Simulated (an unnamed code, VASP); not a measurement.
# GaAs in two plane-wave programs

One calculation is typed for both programs; each brings its own data sets. How far apart do they land? The cell is taken from a series of runs on this material, whose earlier steps may have relaxed, scaled, displaced or heated it; both programs get it as it stands.

Method: plane waves, with VASP 6.6.1 beside it; G0W0 gap at PBE, in the unnamed code.

**1. Set-up**

It takes space group F-43m (No. 216, cubic). The conventional cell has a = 5.744 Å, b = 5.744 Å, c = 5.744 Å, α = 90.00°, β = 90.00°, γ = 90.00°. Nearest to Ga lie 4 As at 2.49 Å. Nearest to As lie 4 Ga at 2.49 Å. Farther neighbours are not listed.

As a file:

```xyz
2
Lattice="0.0000 2.8722 2.8722 2.8722 0.0000 2.8722 2.8722 2.8722 0.0000" Properties=species:S:1:pos:R:3 pbc="T T T"
Ga    0.0000    0.0000    0.0000
As    1.4361    1.4361    1.4361
```

**2. VASP: G0W0 gap, PBE**

Quasiparticle shifts depend on high empty states and on the cores, so they are the hardest test of two PAW sets.

Lines of VASP's logs that name or quote its potential files are left out.

The run reads the wave functions of an earlier VASP run, which isn't shown here.

File INCAR:

```
SYSTEM = GaAs
PREC = Accurate
ENCUT = 430
ISMEAR = 0
SIGMA = 0.01
LREAL = .FALSE.
GGA = PE
NBANDS = 152
ALGO = EVGW0
NELMGW = 1
ENCUTGW = 120
NOMEGA = 64
PRECFOCK = Fast
NBANDSGW = 24
LWAVE = .FALSE.
LCHARG = .FALSE.
```

File POSCAR:

```
GaAs
1.0
    0.0000000000      2.8722361193      2.8722361193
    2.8722361193      0.0000000000      2.8722361193
    2.8722361193      2.8722361193      0.0000000000
Ga As
1 1
Direct
    0.0000000000      0.0000000000      0.0000000000
    0.2500000000      0.2500000000      0.2500000000
```

File KPOINTS:

```
Automatic mesh
0
Gamma
6 6 6
0 0 0
```

Potentials, in the order of the species: Ga_d_GW and As_GW (PBE family, release 64).

On the command line:

```
$ mpirun -np 8 vasp_std
```

Numbers of over 12 decimals in the logs are rounded to 6 here.

Log:

```text
[banner, memory and clock lines left out]
running    8 mpi-ranks, on    1 nodes
 distrk:  each k-point on    8 cores,    1 groups
 distr:  one band on    1 cores,    8 groups

 POSCAR found type information on POSCAR GaAs
 POSCAR found :  2 types and       2 ions
|                                                                             |
|           W    W    AA    RRRRR   N    N  II  N    N   GGGG   !!!           |
|           W    W   A  A   R    R  NN   N  II  NN   N  G    G  !!!           |
|           W    W  A    A  R    R  N N  N  II  N N  N  G       !!!           |
|           W WW W  AAAAAA  RRRRR   N  N N  II  N  N N  G  GGG   !            |
|           WW  WW  A    A  R   R   N   NN  II  N   NN  G    G                |
|           W    W  A    A  R    R  N    N  II  N    N   GGGG   !!!           |
|                                                                             |
|     For optimal performance we recommend to set                             |
|       NCORE = 2 up to number-of-cores-per-socket                            |
|     NCORE specifies how many cores store one orbital (NPAR=cpu/NCORE).      |
|     This setting can greatly improve the performance of VASP for DFT.       |
|     The default, NCORE=1 might be grossly inefficient on modern             |
|     multi-core architectures or massively parallel machines. Do your [...]  |
|     Unfortunately you need to use the default for GW and RPA                |
|     calculations (for HF NCORE is supported but not extensively tested      |
|     yet).                                                                   |
|                                                                             |

|                                                                             |
|           W    W    AA    RRRRR   N    N  II  N    N   GGGG   !!!           |
|           W    W   A  A   R    R  NN   N  II  NN   N  G    G  !!!           |
|           W    W  A    A  R    R  N N  N  II  N N  N  G       !!!           |
|           W WW W  AAAAAA  RRRRR   N  N N  II  N  N N  G  GGG   !            |
|           WW  WW  A    A  R   R   N   NN  II  N   NN  G    G                |
|           W    W  A    A  R    R  N    N  II  N    N   GGGG   !!!           |
|                                                                             |
|     The default for ENCUTGWSOFT is different in this version of VASP.       |
|     please manually set ENCUTGWSOFT =120 in the INCAR file.                 |
|                                                                             |

 LDA part: xc-table for (Slater+PW92), standard interpolation
 found WAVECAR, reading the header
 POSCAR, INCAR and KPOINTS ok, starting setup
 FFT: planning ... GRIDC
 FFT: planning ... GRID_SOFT
 FFT: planning ... GRID
 reading WAVECAR
 the WAVECAR file was read successfully
 initial charge from wavefunction

 The Fermi energy was updated, please check that it is located mid-gap
 values below the HOMO (VB) or above the LUMO (CB) will cause erroneous energies
 E-fermi :   3.5001

 calculate exact exchange contribution
 the WAVEDER file was read successfully
|                                                                             |
|           W    W    AA    RRRRR   N    N  II  N    N   GGGG   !!!           |
|           W    W   A  A   R    R  NN   N  II  NN   N  G    G  !!!           |
|           W    W  A    A  R    R  N N  N  II  N N  N  G       !!!           |
|           W WW W  AAAAAA  RRRRR   N  N N  II  N  N N  G  GGG   !            |
|           WW  WW  A    A  R   R   N   NN  II  N   NN  G    G                |
|           W    W  A    A  R    R  N    N  II  N    N   GGGG   !!!           |
|                                                                             |
|     Automatic setting of frequency mesh for GW failed. Frequency mesh       |
|     properly not suitable for determining QP energies. Consider             |
|     increasing number of kpoints.                                           |
|                                                                             |

energies w=
    0.000    0.000    0.197    0.000    0.394    0.000    0.590    0.000
    0.784    0.000    0.977    0.000    1.168    0.000    1.356    0.000
    1.542    0.000    1.726    0.000    1.907    0.000    2.085    0.000
    2.261    0.000    2.434    0.000    2.606    0.000    2.775    0.000
    2.942    0.000    3.109    0.000    3.274    0.000    3.438    0.000
    3.601    0.000    3.765    0.000    3.929    0.000    4.093    0.000
    4.259    0.000    4.426    0.000    4.595    0.000    4.767    0.000
    4.942    0.000    5.121    0.000    5.304    0.000    5.493    0.000
    5.687    0.000    5.888    0.000    6.097    0.000    6.315    0.000
    6.544    0.000    6.784    0.000    7.038    0.000    7.307    0.000
    7.595    0.000    7.902    0.000    8.234    0.000    8.593    0.000
    8.984    0.000    9.412    0.000    9.886    0.000   10.412    0.000
   11.002    0.000   11.669    0.000   12.431    0.000   13.310    0.000
   14.336    0.000   15.552    0.000   17.016    0.000   18.812    0.000
   21.068    0.000   23.984    0.000   27.896    0.000   33.412    0.000
   41.754    0.000   55.810    0.000   84.426    0.000  174.107    0.000
 responsefunction array rank=     152
 LDA part: xc-table for (Slater+PW92), standard interpolation

 allocating   8 responsefunctions rank=   152
 shmem allocating  64 responsefunctions rank=   152
 response function shared by NCSHMEM nodes    1
 Doing            8  frequencies on each core in blocks of           64
NQ=   1    0.0000    0.0000    0.0000,
|.........|.........|.........|.........|.........|.........|.........|.........
 performed        672000 updates of chi_q(r,r)
 total number of BLAS operations        101.01 Gflops
NQ=   2    0.1667    0.0000    0.0000,
|.........|.........|.........|.........|.........|.........|.........|.........
 performed       1840000 updates of chi_q(r,r)
 total number of BLAS operations        311.40 Gflops
NQ=   3    0.3333    0.0000    0.0000,
|.........|.........|.........|.........|.........|.........|.........|.........
 performed       3008000 updates of chi_q(r,r)
 total number of BLAS operations        505.30 Gflops
NQ=   4    0.5000    0.0000    0.0000,
|.........|.........|.........|.........|.........|.........|.........|.........
 performed       4001000 updates of chi_q(r,r)
 total number of BLAS operations        656.70 Gflops
NQ=   5    0.1667    0.1667    0.0000,
|.........|.........|.........|.........|.........|.........|.........|.........
 performed       5169000 updates of chi_q(r,r)
 total number of BLAS operations        842.60 Gflops
NQ=   6    0.3333    0.1667    0.0000,
|.........|.........|.........|.........|.........|.........|.........|.........
 performed       6965000 updates of chi_q(r,r)
 total number of BLAS operations       1136.46 Gflops
NQ=   7    0.5000    0.1667    0.0000,
|.........|.........|.........|.........|.........|.........|.........|.........
 performed       8761000 updates of chi_q(r,r)
 total number of BLAS operations       1418.12 Gflops
NQ=   8   -0.3333    0.1667    0.0000,
|.........|.........|.........|.........|.........|.........|.........|.........
 performed      10557000 updates of chi_q(r,r)
 total number of BLAS operations       1703.82 Gflops
NQ=   9   -0.1667    0.1667    0.0000,
|.........|.........|.........|.........|.........|.........|.........|.........
 performed      12119000 updates of chi_q(r,r)
 total number of BLAS operations       1959.49 Gflops
NQ=  10    0.3333    0.3333    0.0000,
|.........|.........|.........|.........|.........|.........|.........|.........
 performed      13287000 updates of chi_q(r,r)
 total number of BLAS operations       2145.39 Gflops
NQ=  11    0.5000    0.3333    0.0000,
|.........|.........|.........|.........|.........|.........|.........|.........
 performed      15083000 updates of chi_q(r,r)
 total number of BLAS operations       2423.04 Gflops
NQ=  12   -0.3333    0.3333    0.0000,
|.........|.........|.........|.........|.........|.........|.........|.........
 performed      16645000 updates of chi_q(r,r)
 total number of BLAS operations       2675.15 Gflops
NQ=  13    0.5000    0.5000    0.0000,
|.........|.........|.........|.........|.........|.........|.........|.........
 performed      17536000 updates of chi_q(r,r)
 total number of BLAS operations       2835.63 Gflops
NQ=  14    0.5000    0.3333    0.1667,
|.........|.........|.........|.........|.........|.........|.........|.........
 performed      19551000 updates of chi_q(r,r)
 total number of BLAS operations       3165.30 Gflops
NQ=  15   -0.3333    0.3333    0.1667,
|.........|.........|.........|.........|.........|.........|.........|.........
 performed      21449000 updates of chi_q(r,r)
 total number of BLAS operations       3471.55 Gflops
NQ=  16   -0.3333    0.5000    0.1667,
|.........|.........|.........|.........|.........|.........|.........|.........
 performed      23019000 updates of chi_q(r,r)
 total number of BLAS operations       3703.87 Gflops
 resolving degeneracies of screened two electron integrals

 calculate QP shifts <psi_nk| G(iteration)W_0 |psi_nk>: iteration 1
 entering main loop
```

From OUTCAR (step 2):

```text
ion  position               nearest neighbor table
   1  0.000  0.000  0.000-   2 2.49   2 2.49   2 2.49   2 2.49
   2  0.250  0.250  0.250-   1 2.49   1 2.49   1 2.49   1 2.49

  LATTYP: Found a face centered cubic cell.
 ALAT       =     5.7444722386

 Subroutine GETGRP returns: Found 24 space group operations
 (whereof 24 operations were pure point group operations)

The static configuration has the point symmetry T_d .

 Found     16 irreducible k-points:

   k-points           NKPTS =     16   k-points in BZ     NKDIM =    216   number of bands    NBANDS=    152

   dimension x,y,z NGX =    28 NGY =   28 NGZ =   28
   dimension x,y,z NGXF=    56 NGYF=   56 NGZF=   56

   ENCUT  =  430.0 eV  31.60 Ry    5.62 a.u.   6.87  6.87  6.87*2*pi/ulx,y,z

   NELECT =      18.0000    total number of electrons

  energy-cutoff  :      430.00
  volume of cell :       47.39
      direct lattice vectors                 reciprocal lattice vectors
     0.000000000  2.872236119  2.872236119    -0.174080396  0.174080396  0.174080396
     2.872236119  0.000000000  2.872236119     0.174080396 -0.174080396  0.174080396
     2.872236119  2.872236119  0.000000000     0.174080396  0.174080396 -0.174080396

 k-points in reciprocal lattice and weights: Automatic mesh
   0.00000000  0.00000000  0.00000000       0.005
   0.16666667  0.00000000  0.00000000       0.037
   0.33333333  0.00000000  0.00000000       0.037
   0.50000000  0.00000000  0.00000000       0.019
   0.16666667  0.16666667  0.00000000       0.028
   0.33333333  0.16666667  0.00000000       0.111
   0.50000000  0.16666667  0.00000000       0.111
  -0.33333333  0.16666667  0.00000000       0.111
  -0.16666667  0.16666667  0.00000000       0.056
[...]
-0.33333333  0.33333333  0.16666667       0.111
  -0.33333333  0.50000000  0.16666667       0.056

 E-fermi :   3.5001

 QP shifts <psi_nk| G(iteration)W_0 |psi_nk>: iteration 1
 for sc-GW calculations column KS-energies equals QP-energies in previous step
 and V_xc(KS)=  KS-energies - (<T + V_ion + V_H > + <T+V_H+V_ion>^1  + <V_x>^1)
 k-point   1 :       0.0000    0.0000    0.0000
  band No.  KS-energies  QP-energies   sigma(KS)   V_xc(KS)     V^pw_x(r,r')   Z            occupation Imag(sigma)
    ...
      6      -8.9724      -9.2323     -11.5028     -11.0759     -17.9564       0.6090       2.0000       0.8688
      7       3.4235       3.0041     -12.2503     -11.6893     -13.1830       0.7476       2.0000       0.0623
      8       3.4235       3.0041     -12.2503     -11.6893     -13.1830       0.7476       2.0000       0.0623
      9       3.4235       3.0041     -12.2503     -11.6893     -13.1830       0.7476       2.0000       0.0623
     10       3.5767       3.9609     -10.9252     -11.4323      -7.7014       0.7575       0.0000      -0.0225
     11       7.1291       7.1399      -9.8561      -9.8707      -5.5450       0.7439       0.0000      -0.0551
     12       7.1291       7.1399      -9.8561      -9.8707      -5.5450       0.7439       0.0000      -0.0551
     13       7.1291       7.1399      -9.8561      -9.8707      -5.5450       0.7439       0.0000      -0.0551
    ...

 k-point   2 :       0.1667    0.0000    0.0000
  band No.  KS-energies  QP-energies   sigma(KS)   V_xc(KS)     V^pw_x(r,r')   Z            occupation Imag(sigma)
    ...
      6      -8.6744      -8.9622     -11.7031     -11.2381     -18.0491       0.6189       2.0000       0.8513
      7       0.7162       0.3781     -11.7221     -11.2552     -13.2953       0.7242       2.0000       0.0915
      8       3.0691       2.6304     -12.0771     -11.4889     -13.0879       0.7457       2.0000       0.0646
      9       3.0691       2.6304     -12.0771     -11.4889     -13.0879       0.7457       2.0000       0.0646
     10       4.8516       5.0568     -10.5487     -10.8209      -7.0697       0.7538       0.0000      -0.0319
     11       7.6457       7.6720      -9.9840     -10.0196      -5.5316       0.7380       0.0000      -0.0644
     12       7.6457       7.6720      -9.9840     -10.0196      -5.5316       0.7380       0.0000      -0.0644
     13       7.9529       8.0031     -10.1049     -10.1730      -5.7031       0.7379       0.0000      -0.0697
    ...

 k-point   3 :       0.3333    0.0000    0.0000
  band No.  KS-energies  QP-energies   sigma(KS)   V_xc(KS)     V^pw_x(r,r')   Z            occupation Imag(sigma)
    ...
      6      -7.9095      -8.2408     -12.1431     -11.6300     -18.2018       0.6457       2.0000       0.7958
      7      -1.7980      -2.2367     -11.3668     -10.7400     -14.3341       0.6997       2.0000       0.2231
      8       2.5542       2.0859     -11.9319     -11.3005     -13.1353       0.7418       2.0000       0.0701
      9       2.5542       2.0859     -11.9319     -11.3005     -13.1353       0.7418       2.0000       0.0701
     10       4.4916       4.6489     -10.1051     -10.3125      -6.5627       0.7586       0.0000      -0.0376
     11       8.0694       8.0701      -9.7592      -9.7602      -5.1829       0.7366       0.0000      -0.0795
     12       8.0694       8.0701      -9.7592      -9.7602      -5.1829       0.7366       0.0000      -0.0795
     13      10.4247      10.4765      -9.8685      -9.9401      -4.6087       0.7236       0.0000      -0.1978
    ...

 k-point   4 :       0.5000    0.0000    0.0000
  band No.  KS-energies  QP-energies   sigma(KS)   V_xc(KS)     V^pw_x(r,r')   Z            occupation Imag(sigma)
    ...
      6      -7.3515      -7.6919     -12.5091     -11.9917     -18.3641       0.6577       2.0000       0.7401
      7      -2.9692      -3.4386     -11.0163     -10.3352     -14.5510       0.6892       2.0000       0.3291
      8       2.3502       1.8710     -11.8947     -11.2467     -13.1818       0.7396       2.0000       0.0723
      9       2.3502       1.8710     -11.8947     -11.2467     -13.1818       0.7396       2.0000       0.0723
     10       4.2834       4.4274     -10.0697     -10.2591      -6.5750       0.7601       0.0000      -0.0380
     11       8.0294       8.0020      -9.5645      -9.5275      -5.0217       0.7393       0.0000      -0.0805
     12       8.0294       8.0020      -9.5645      -9.5275      -5.0217       0.7393       0.0000      -0.0805
     13      11.1156      10.8664      -7.9610      -7.6213      -2.6610       0.7334       0.0000      -0.2136
    ...

[... 4 further parts left out ...]
```

**Does the coarse frequency grid matter?**

Before these numbers are used, one warning in the log of VASP's run of step 2 needs an answer:

```text
 -----------------------------------------------------------------------------
|                                                                             |
|           W    W    AA    RRRRR   N    N  II  N    N   GGGG   !!!           |
|           W    W   A  A   R    R  NN   N  II  NN   N  G    G  !!!           |
|           W    W  A    A  R    R  N N  N  II  N N  N  G       !!!           |
|           W WW W  AAAAAA  RRRRR   N  N N  II  N  N N  G  GGG   !            |
|           WW  WW  A    A  R   R   N   NN  II  N   NN  G    G                |
|           W    W  A    A  R    R  N    N  II  N    N   GGGG   !!!           |
|                                                                             |
|     Automatic setting of frequency mesh for GW failed. Frequency mesh       |
|     properly not suitable for determining QP energies. Consider             |
|     increasing number of kpoints.                                           |
|                                                                             |
 -----------------------------------------------------------------------------
```

The input set NOMEGA = 64 and nothing else about the grid, which reaches 174 eV with a spacing of 0.53 eV near 10 eV. Its first step, 0.20 eV, is too large beside a starting gap of 0.15 eV. The warning suggests more k points, but the grid itself can be refined on the same mesh. A coarse grid also brings a wide broadening, because the default CSHIFT goes as OMEGAMAX/NOMEGA, and that shifts the quasiparticle levels.

The rerun takes more frequencies, sets the end of the grid's dense part (OMEGAMAX), and fixes CSHIFT so that grid and broadening can be tested one at a time. After a fresh ground state and empty bands, the GW step runs with these changes:

```diff
-NOMEGA = 64
+NOMEGA = 768
+KPAR = 2
+MAXMEM = 1400
+OMEGAMAX = 30
+CSHIFT = 0.2
```

MAXMEM only caps each rank's memory and KPAR shares the k points among the ranks. Started by `mpirun -np 16 vasp_std`, it gives these band edges in OUTCAR:

```text
 k-point   1 :       0.0000    0.0000    0.0000
  band No.  KS-energies  QP-energies   sigma(KS)   V_xc(KS)     V^pw_x(r,r')   Z            occupation Imag(sigma)
    ...
      9       3.4235       3.0220     -12.2269     -11.6893     -13.1830       0.7470       2.0000       0.0231
     10       3.5767       3.9679     -10.9168     -11.4323      -7.7014       0.7587       0.0000      -0.0480
```

The series that tests it:

| run | NOMEGA | OMEGAMAX (eV) | CSHIFT (eV) | spacing near 10 eV (eV) | grid warning | gap (eV) |
| --- | --- | --- | --- | --- | --- | --- |
| first run | 64 | default | default | 0.53 | yes | 0.957 |
| the same again | 64 | default | default | 0.53 | yes | 0.957 |
| test | 192 | 30 | 0.4 | 0.12 | yes | 0.977 |
| test | 192 | 30 | 0.2 | 0.12 | yes | 0.948 |
| test | 384 | 30 | 0.2 | 0.06 | yes | 0.946 |
| rerun | 768 | 30 | 0.2 | 0.06 | no | 0.946 |
| test | 768 | 30 | 0.1 | 0.06 | no | 0.936 |

Doubling the grid from 384 to 768 points moves the gap by under 1 meV, and the warning is gone. By the logs the larger grid is no finer near 10 eV, so it doesn't test the spacing there. Halving the broadening from 0.4 to 0.2 eV moves it by 29 meV, and halving it again by 10 meV. Apart from that spacing, the rerun is converged in the frequency integration to about 0.02 eV. The first run was on 8 MPI ranks of AMD EPYC 7R43 (Zen 3), shared host. The new runs used another build of VASP 6.6.1, on 16 MPI ranks of AMD EPYC (Zen 4) in a virtual machine, shared host.

The gap goes from 0.957 to 0.946 eV. So the coarse grid happened to matter little here, which only the rerun could show. The reruns keep the bands, response cutoff and k mesh of the first, so they say nothing about convergence in those.

(Part 1 of 2 ends here.)

[Lines on the potential files, build, host, timing and source positions are cut from VASP's logs without a mark.]

[Logs are printed without paths, hosts, clocks, repeated set-up lines and the standing remarks that a program may print on its own settings, such as how far it seeks lower states.]

[Hosts, paths, dates, database ids (printed as entryN), source tags and the programs' standing remarks are cut or masked in the printed files.]
